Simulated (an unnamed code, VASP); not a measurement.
# Ge (Germanium): VASP beside the unnamed code, part 2 of 2

Aim: how closely do two programs agree when they are given the same cell, functional and k mesh? The cell is taken from a series of runs on this material, whose earlier steps may have relaxed, scaled, displaced or heated it; both programs get it as it stands.

VASP 6.6.1 and the unnamed code.

So far: The starting structure; the unnamed code: G0W0 gap, r2SCAN.

## 3. VASP: G0W0 gap, r2SCAN

Level of this step: G0W0 on r2SCAN; plane waves and PAW (Ge_d_GW) (VASP).

The same cell, functional and mesh now go to VASP, with its own data sets.

Lines of VASP's logs that name or quote its potential files are left out.

The run reads the wave functions of an earlier VASP run, which isn't shown here.

INCAR reads:

```
SYSTEM = Ge
PREC = Accurate
ENCUT = 400
ISMEAR = 0
SIGMA = 0.01
LREAL = .FALSE.
METAGGA = R2SCAN
LASPH = .TRUE.
NBANDS = 184
ALGO = EVGW0
NELMGW = 1
ENCUTGW = 140
NOMEGA = 64
PRECFOCK = Fast
NBANDSGW = 24
LWAVE = .FALSE.
LCHARG = .FALSE.
```

POSCAR reads:

```
Ge
1.0
    0.0000000000      2.8006209000      2.8006209000
    2.8006209000      0.0000000000      2.8006209000
    2.8006209000      2.8006209000      0.0000000000
Ge
2
Direct
    0.0000000000      0.0000000000      0.0000000000
    0.2500000000      0.2500000000      0.2500000000
```

KPOINTS reads:

```
Automatic mesh
0
Gamma
6 6 6
0 0 0
```

The projector-augmented-wave data sets are Ge_d_GW (PBE family, release 64).

Started as:

```console
mpirun -np 8 vasp_std
```

Numbers of over 12 decimals in the logs are rounded to 6 here.

What it wrote:

```text
[banner, memory and clock lines left out]
running    8 mpi-ranks, on    1 nodes
 distrk:  each k-point on    8 cores,    1 groups
 distr:  one band on    1 cores,    8 groups

 POSCAR found type information on POSCAR Ge
 POSCAR found :  1 types and       2 ions
|                                                                             |
|           W    W    AA    RRRRR   N    N  II  N    N   GGGG   !!!           |
|           W    W   A  A   R    R  NN   N  II  NN   N  G    G  !!!           |
|           W    W  A    A  R    R  N N  N  II  N N  N  G       !!!           |
|           W WW W  AAAAAA  RRRRR   N  N N  II  N  N N  G  GGG   !            |
|           WW  WW  A    A  R   R   N   NN  II  N   NN  G    G                |
|           W    W  A    A  R    R  N    N  II  N    N   GGGG   !!!           |
|                                                                             |
|     For optimal performance we recommend to set                             |
|       NCORE = 2 up to number-of-cores-per-socket                            |
|     NCORE specifies how many cores store one orbital (NPAR=cpu/NCORE).      |
|     This setting can greatly improve the performance of VASP for DFT.       |
|     The default, NCORE=1 might be grossly inefficient on modern             |
|     multi-core architectures or massively parallel machines. Do your [...]  |
|     Unfortunately you need to use the default for GW and RPA                |
|     calculations (for HF NCORE is supported but not extensively tested      |
|     yet).                                                                   |
|                                                                             |

|                                                                             |
|               ----> ADVICE to this user running VASP <----                  |
|                                                                             |
|     You enforced a specific xc type in the INCAR file but a different       |
|     [... a line on the potential file left out ...]
|     I HOPE YOU KNOW WHAT YOU ARE DOING!                                     |
|                                                                             |

|                                                                             |
|           W    W    AA    RRRRR   N    N  II  N    N   GGGG   !!!           |
|           W    W   A  A   R    R  NN   N  II  NN   N  G    G  !!!           |
|           W    W  A    A  R    R  N N  N  II  N N  N  G       !!!           |
|           W WW W  AAAAAA  RRRRR   N  N N  II  N  N N  G  GGG   !            |
|           WW  WW  A    A  R   R   N   NN  II  N   NN  G    G                |
|           W    W  A    A  R    R  N    N  II  N    N   GGGG   !!!           |
|                                                                             |
|     The default for ENCUTGWSOFT is different in this version of VASP.       |
|     please manually set ENCUTGWSOFT =140 in the INCAR file.                 |
|                                                                             |

 LDA part: xc-table for (None), standard interpolation
 found WAVECAR, reading the header
 POSCAR, INCAR and KPOINTS ok, starting setup
 FFT: planning ... GRIDC
 FFT: planning ... GRID_SOFT
 FFT: planning ... GRID
 reading WAVECAR
 the WAVECAR file was read successfully
 initial charge from wavefunction

 The Fermi energy was updated, please check that it is located mid-gap
 values below the HOMO (VB) or above the LUMO (CB) will cause erroneous energies
 E-fermi :   3.2693

 calculate exact exchange contribution
 the WAVEDER file was read successfully
|                                                                             |
|           W    W    AA    RRRRR   N    N  II  N    N   GGGG   !!!           |
|           W    W   A  A   R    R  NN   N  II  NN   N  G    G  !!!           |
|           W    W  A    A  R    R  N N  N  II  N N  N  G       !!!           |
|           W WW W  AAAAAA  RRRRR   N  N N  II  N  N N  G  GGG   !            |
|           WW  WW  A    A  R   R   N   NN  II  N   NN  G    G                |
|           W    W  A    A  R    R  N    N  II  N    N   GGGG   !!!           |
|                                                                             |
|     Automatic setting of frequency mesh for GW failed. Frequency mesh       |
|     properly not suitable for determining QP energies. Consider             |
|     increasing number of kpoints.                                           |
|                                                                             |

energies w=
    0.000    0.000    0.289    0.000    0.577    0.000    0.863    0.000
    1.148    0.000    1.431    0.000    1.710    0.000    1.986    0.000
    2.259    0.000    2.527    0.000    2.792    0.000    3.054    0.000
    3.311    0.000    3.565    0.000    3.816    0.000    4.064    0.000
    4.310    0.000    4.553    0.000    4.795    0.000    5.035    0.000
    5.275    0.000    5.515    0.000    5.754    0.000    5.995    0.000
    6.237    0.000    6.482    0.000    6.729    0.000    6.979    0.000
    7.235    0.000    7.496    0.000    7.763    0.000    8.037    0.000
    8.320    0.000    8.613    0.000    8.917    0.000    9.233    0.000
    9.565    0.000    9.913    0.000   10.281    0.000   10.670    0.000
   11.085    0.000   11.528    0.000   12.005    0.000   12.521    0.000
   13.082    0.000   13.696    0.000   14.372    0.000   15.121    0.000
   15.960    0.000   16.905    0.000   17.980    0.000   19.216    0.000
   20.654    0.000   22.349    0.000   24.377    0.000   26.849    0.000
   29.927    0.000   33.863    0.000   39.069    0.000   46.272    0.000
   56.872    0.000   73.977    0.000  106.134    0.000  188.517    0.000
 responsefunction array rank=     176
 LDA part: xc-table for (None), standard interpolation

 allocating   8 responsefunctions rank=   176
 shmem allocating  64 responsefunctions rank=   176
 response function shared by NCSHMEM nodes    1
 Doing            8  frequencies on each core in blocks of           64
NQ=   1    0.0000    0.0000    0.0000,
|.........|.........|.........|.........|.........|.........|.........|.........
 performed       1169000 updates of chi_q(r,r)
 total number of BLAS operations        267.21 Gflops
NQ=   2    0.1667    0.0000    0.0000,
|.........|.........|.........|.........|.........|.........|.........|.........
 performed       2939000 updates of chi_q(r,r)
 total number of BLAS operations        652.73 Gflops
NQ=   3    0.3333    0.0000    0.0000,
|.........|.........|.........|.........|.........|.........|.........|.........
 performed       4709000 updates of chi_q(r,r)
 total number of BLAS operations        984.21 Gflops
NQ=   4    0.5000    0.0000    0.0000,
|.........|.........|.........|.........|.........|.........|.........|.........
 performed       6267000 updates of chi_q(r,r)
 total number of BLAS operations       1336.01 Gflops
NQ=   5    0.1667    0.1667    0.0000,
|.........|.........|.........|.........|.........|.........|.........|.........
 performed       8037000 updates of chi_q(r,r)
 total number of BLAS operations       1721.53 Gflops
NQ=   6    0.3333    0.1667    0.0000,
|.........|.........|.........|.........|.........|.........|.........|.........
 performed      10566000 updates of chi_q(r,r)
 total number of BLAS operations       2246.08 Gflops
NQ=   7    0.5000    0.1667    0.0000,
|.........|.........|.........|.........|.........|.........|.........|.........
 performed      13095000 updates of chi_q(r,r)
 total number of BLAS operations       2817.25 Gflops
NQ=   8   -0.3333    0.1667    0.0000,
|.........|.........|.........|.........|.........|.........|.........|.........
 performed      15624000 updates of chi_q(r,r)
 total number of BLAS operations       3374.89 Gflops
NQ=   9   -0.1667    0.1667    0.0000,
|.........|.........|.........|.........|.........|.........|.........|.........
 performed      17870000 updates of chi_q(r,r)
 total number of BLAS operations       3835.07 Gflops
NQ=  10    0.3333    0.3333    0.0000,
|.........|.........|.........|.........|.........|.........|.........|.........
 performed      19640000 updates of chi_q(r,r)
 total number of BLAS operations       4244.31 Gflops
NQ=  11    0.5000    0.3333    0.0000,
|.........|.........|.........|.........|.........|.........|.........|.........
 performed      22169000 updates of chi_q(r,r)
 total number of BLAS operations       4815.47 Gflops
NQ=  12   -0.3333    0.3333    0.0000,
|.........|.........|.........|.........|.........|.........|.........|.........
 performed      24415000 updates of chi_q(r,r)
 total number of BLAS operations       5347.27 Gflops
NQ=  13    0.5000    0.5000    0.0000,
|.........|.........|.........|.........|.........|.........|.........|.........
 performed      25849000 updates of chi_q(r,r)
 total number of BLAS operations       5694.70 Gflops
NQ=  14    0.5000    0.3333    0.1667,
|.........|.........|.........|.........|.........|.........|.........|.........
 performed      28643000 updates of chi_q(r,r)
 total number of BLAS operations       6288.69 Gflops
NQ=  15   -0.3333    0.3333    0.1667,
|.........|.........|.........|.........|.........|.........|.........|.........
 performed      31296000 updates of chi_q(r,r)
 total number of BLAS operations       6887.77 Gflops
NQ=  16   -0.3333    0.5000    0.1667,
|.........|.........|.........|.........|.........|.........|.........|.........
 performed      33551000 updates of chi_q(r,r)
 total number of BLAS operations       7385.06 Gflops
 resolving degeneracies of screened two electron integrals

 calculate QP shifts <psi_nk| G(iteration)W_0 |psi_nk>: iteration 1
 entering main loop
```

From OUTCAR (step 3):

```text
ion  position               nearest neighbor table
   1  0.000  0.000  0.000-   2 2.43   2 2.43   2 2.43   2 2.43
   2  0.250  0.250  0.250-   1 2.43   1 2.43   1 2.43   1 2.43

  LATTYP: Found a face centered cubic cell.
 ALAT       =     5.6012418000

 Subroutine GETGRP returns: Found 48 space group operations
 (whereof 24 operations were pure point group operations)

The static configuration has the point symmetry T_d .
 The point group associated with its full space group is O_h .

 Found     16 irreducible k-points:

   k-points           NKPTS =     16   k-points in BZ     NKDIM =    216   number of bands    NBANDS=    184

   dimension x,y,z NGX =    28 NGY =   28 NGZ =   28
   dimension x,y,z NGXF=    56 NGYF=   56 NGZF=   56

   ENCUT  =  400.0 eV  29.40 Ry    5.42 a.u.   6.46  6.46  6.46*2*pi/ulx,y,z

   NELECT =      28.0000    total number of electrons

  energy-cutoff  :      400.00
  volume of cell :       43.93
      direct lattice vectors                 reciprocal lattice vectors
     0.000000000  2.800620900  2.800620900    -0.178531839  0.178531839  0.178531839
     2.800620900  0.000000000  2.800620900     0.178531839 -0.178531839  0.178531839
     2.800620900  2.800620900  0.000000000     0.178531839  0.178531839 -0.178531839

 k-points in reciprocal lattice and weights: Automatic mesh
   0.00000000  0.00000000  0.00000000       0.005
   0.16666667  0.00000000  0.00000000       0.037
   0.33333333  0.00000000  0.00000000       0.037
   0.50000000  0.00000000  0.00000000       0.019
   0.16666667  0.16666667  0.00000000       0.028
   0.33333333  0.16666667  0.00000000       0.111
   0.50000000  0.16666667  0.00000000       0.111
  -0.33333333  0.16666667  0.00000000       0.111
  -0.16666667  0.16666667  0.00000000       0.056
[...]
-0.33333333  0.33333333  0.16666667       0.111
  -0.33333333  0.50000000  0.16666667       0.056

 E-fermi :   3.2693

 QP shifts <psi_nk| G(iteration)W_0 |psi_nk>: iteration 1
 for sc-GW calculations column KS-energies equals QP-energies in previous step
 and V_xc(KS)=  KS-energies - (<T + V_ion + V_H > + <T+V_H+V_ion>^1  + <V_x>^1)
 k-point   1 :       0.0000    0.0000    0.0000
  band No.  KS-energies  QP-energies   sigma(KS)   V_xc(KS)     V^pw_x(r,r')   Z            occupation Imag(sigma)
    ...
     11     -10.5708     -10.5672     -11.9282     -11.9337     -18.0400       0.6608       2.0000       0.9443
     12       2.9889       2.6783     -12.6642     -12.2660     -13.1730       0.7798       2.0000       0.0657
     13       2.9889       2.6783     -12.6642     -12.2660     -13.1730       0.7798       2.0000       0.0657
     14       2.9889       2.6783     -12.6642     -12.2660     -13.1730       0.7798       2.0000       0.0657
     15       3.7106       4.1421     -11.9694     -12.5248      -8.2668       0.7770       0.0000      -0.0364
     16       5.7152       5.8386     -10.5657     -10.7261      -6.5499       0.7699       0.0000      -0.0765
     17       5.7152       5.8386     -10.5657     -10.7261      -6.5499       0.7699       0.0000      -0.0765
     18       5.7152       5.8386     -10.5657     -10.7261      -6.5499       0.7699       0.0000      -0.0765
    ...

 k-point   2 :       0.1667    0.0000    0.0000
  band No.  KS-energies  QP-energies   sigma(KS)   V_xc(KS)     V^pw_x(r,r')   Z            occupation Imag(sigma)
    ...
     11     -10.2074     -10.2154     -11.9748     -11.9628     -17.9393       0.6649       2.0000       0.9146
     12      -0.2134      -0.4102     -12.3237     -12.0627     -13.7384       0.7541       2.0000       0.1032
     13       2.4134       2.1139     -12.4077     -12.0220     -13.0362       0.7765       2.0000       0.0667
     14       2.4134       2.1139     -12.4077     -12.0220     -13.0362       0.7765       2.0000       0.0667
     15       4.3543       4.5814     -10.9983     -11.2902      -7.2527       0.7780       0.0000      -0.0556
     16       6.4716       6.5737     -10.7680     -10.9015      -6.5491       0.7651       0.0000      -0.0868
     17       6.4716       6.5737     -10.7680     -10.9015      -6.5491       0.7651       0.0000      -0.0868
     18       7.6660       7.7379     -11.1782     -11.2725      -6.6365       0.7627       0.0000      -0.1063
    ...

 k-point   3 :       0.3333    0.0000    0.0000
  band No.  KS-energies  QP-energies   sigma(KS)   V_xc(KS)     V^pw_x(r,r')   Z            occupation Imag(sigma)
    ...
     11      -9.1960      -9.2312     -12.1398     -12.0881     -17.6922       0.6803       2.0000       0.8225
     12      -3.3940      -3.5805     -11.9922     -11.7351     -15.0071       0.7252       2.0000       0.2700
     13       1.7052       1.3983     -12.2909     -11.8921     -13.2115       0.7692       2.0000       0.0742
     14       1.7052       1.3983     -12.2909     -11.8921     -13.2115       0.7692       2.0000       0.0742
     15       3.7804       3.9606     -10.7810     -11.0115      -7.1676       0.7817       0.0000      -0.0567
     16       7.0461       7.1016     -10.4462     -10.5188      -6.0094       0.7642       0.0000      -0.1058
     17       7.0461       7.1016     -10.4462     -10.5188      -6.0094       0.7642       0.0000      -0.1058
     18      10.6727      10.4673      -9.7856      -9.5132      -4.2619       0.7541       0.0000      -0.2727
    ...

 k-point   4 :       0.5000    0.0000    0.0000
  band No.  KS-energies  QP-energies   sigma(KS)   V_xc(KS)     V^pw_x(r,r')   Z            occupation Imag(sigma)
    ...
     11      -8.2960      -8.3466     -12.4023     -12.3294     -17.5826       0.6934       2.0000       0.7261
     12      -5.0443      -5.2088     -11.6584     -11.4289     -15.4475       0.7166       2.0000       0.4284
     13       1.4441       1.1332     -12.2725     -11.8674     -13.3094       0.7675       2.0000       0.0771
     14       1.4441       1.1332     -12.2725     -11.8674     -13.3094       0.7675       2.0000       0.0771
     15       3.5496       3.7215     -10.7752     -10.9947      -7.2163       0.7828       0.0000      -0.0562
     16       7.0093       7.0380     -10.2014     -10.2389      -5.7828       0.7662       0.0000      -0.1085
     17       7.0093       7.0380     -10.2014     -10.2389      -5.7828       0.7662       0.0000      -0.1085
     18      10.6618      10.1934      -7.8415      -7.2301      -2.5196       0.7661       0.0000      -0.2612
    ...

[... 4 further parts left out ...]
```

## 4. Comparison

Known differences besides the potentials themselves: VASP keeps PBE cores, the unnamed code makes them for the functional; fixed occupations in the unnamed code, narrow Gaussian smearing in VASP; the cutoff is 500 eV in the unnamed code and 400 eV in VASP; the unnamed code integrates over frequency by contour deformation, VASP on a grid of NOMEGA points; the unnamed code's G0W0 levels solve the quasiparticle equation, VASP's are linearised. Total energies have different zeros and are not compared.

The two programs side by side:

```
                   quantity  unnamed  VASP  difference
  G0W0 gap on the mesh (eV)    0.92  1.04       -0.12
Kohn-Sham gap under it (eV)    0.57  0.56       +0.01
```

VASP's log warns that its frequency grid doesn't suit quasiparticle energies on this mesh.

## 5. Outcome

```json
{"difference in G0W0 gap on the mesh (G0W0 gap, r2SCAN)": "-0.12 eV"}
```

What this shows: The difference in G0W0 gap on the mesh is -0.12 eV (G0W0 gap, r2SCAN). Such differences can come from data sets, numerical settings and the points named under the comparisons, not from the functional's error against experiment.

## Rerun on a finer frequency grid

The log of VASP's run of step 3 flags a fault:

```text
 -----------------------------------------------------------------------------
|                                                                             |
|           W    W    AA    RRRRR   N    N  II  N    N   GGGG   !!!           |
|           W    W   A  A   R    R  NN   N  II  NN   N  G    G  !!!           |
|           W    W  A    A  R    R  N N  N  II  N N  N  G       !!!           |
|           W WW W  AAAAAA  RRRRR   N  N N  II  N  N N  G  GGG   !            |
|           WW  WW  A    A  R   R   N   NN  II  N   NN  G    G                |
|           W    W  A    A  R    R  N    N  II  N    N   GGGG   !!!           |
|                                                                             |
|     Automatic setting of frequency mesh for GW failed. Frequency mesh       |
|     properly not suitable for determining QP energies. Consider             |
|     increasing number of kpoints.                                           |
|                                                                             |
 -----------------------------------------------------------------------------
```

NOMEGA = 64 has to cover frequencies up to 189 eV, and near 10 eV its points are 0.37 eV apart. Its first step, 0.29 eV, is too large beside a starting gap of 0.56 eV. The warning suggests more k points, but the grid itself can be refined on the same mesh. A coarse grid also brings a wide broadening, because the default CSHIFT goes as OMEGAMAX/NOMEGA, and that shifts the quasiparticle levels.

The cure is more frequencies, with the end of the grid's dense part (OMEGAMAX) set by hand. CSHIFT is fixed as well, or the broadening would change with every grid. After a fresh ground state and empty bands, the GW step runs with these changes:

```diff
-NOMEGA = 64
+NOMEGA = 384
+MAXMEM = 1400
+OMEGAMAX = 30
+CSHIFT = 0.2
```

MAXMEM only caps each rank's memory. Started by `mpirun -np 8 vasp_std`, it gives these band edges in OUTCAR:

```text
 k-point   1 :       0.0000    0.0000    0.0000
  band No.  KS-energies  QP-energies   sigma(KS)   V_xc(KS)     V^pw_x(r,r')   Z            occupation Imag(sigma)
    ...
     14       2.9889       2.6890     -12.6520     -12.2660     -13.1730       0.7766       2.0000       0.0045
    ...
 k-point   4 :       0.5000    0.0000    0.0000
  band No.  KS-energies  QP-energies   sigma(KS)   V_xc(KS)     V^pw_x(r,r')   Z            occupation Imag(sigma)
    ...
     15       3.5496       3.7131     -10.7847     -10.9947      -7.2163       0.7786       0.0000      -0.0531
```

The series that tests it:

| run | NOMEGA | OMEGAMAX (eV) | CSHIFT (eV) | spacing near 10 eV (eV) | grid warning | gap (eV) |
| --- | --- | --- | --- | --- | --- | --- |
| first run | 64 | default | default | 0.37 | yes | 1.043 |
| the same again | 64 | default | default | 0.37 | yes | 1.043 |
| test | 192 | 30 | 0.4 | 0.22 | no | 1.045 |
| test | 192 | 30 | 0.2 | 0.22 | no | 1.025 |
| rerun | 384 | 30 | 0.2 | 0.15 | no | 1.024 |

Doubling the grid from 192 to 384 points moves the gap by 1 meV, and the warning is gone. Halving the broadening from 0.4 to 0.2 eV moves it by 19 meV. That leaves about 0.02 eV of doubt from the frequency integration. The first run was on 8 MPI ranks of Intel Xeon 6975P-C (Granite Rapids), shared host. The new runs used another build of VASP 6.6.1, on 8 MPI ranks of AMD EPYC (Zen 4) in a virtual machine, shared host.

The gap goes from 1.043 to 1.024 eV. So the coarse grid happened to matter little here, which only the rerun could show. Convergence in the bands, the response cutoff and the k mesh is a separate matter, which this test doesn't settle.

Beside the unnamed code, whose run is unchanged:

| quantity (eV) | unnamed code | VASP, first | VASP, rerun | difference, first | difference, rerun |
| --- | --- | --- | --- | --- | --- |
| G0W0 gap | 0.92 | 1.04 | 1.02 | -0.12 | -0.10 |

The two programs' G0W0 gaps were 0.12 eV apart, and now are 0.10 eV apart. Mending VASP's frequency grid hardly changes that.

[Lines on the potential files, build, host, timing and source positions are cut from VASP's logs without a mark.]

[Logs are printed without paths, hosts, clocks, repeated set-up lines and the standing remarks that a program may print on its own settings, such as how far it seeks lower states.]

[Hosts, paths, dates, database ids (printed as entryN), source tags and the programs' standing remarks are cut or masked in the printed files.]
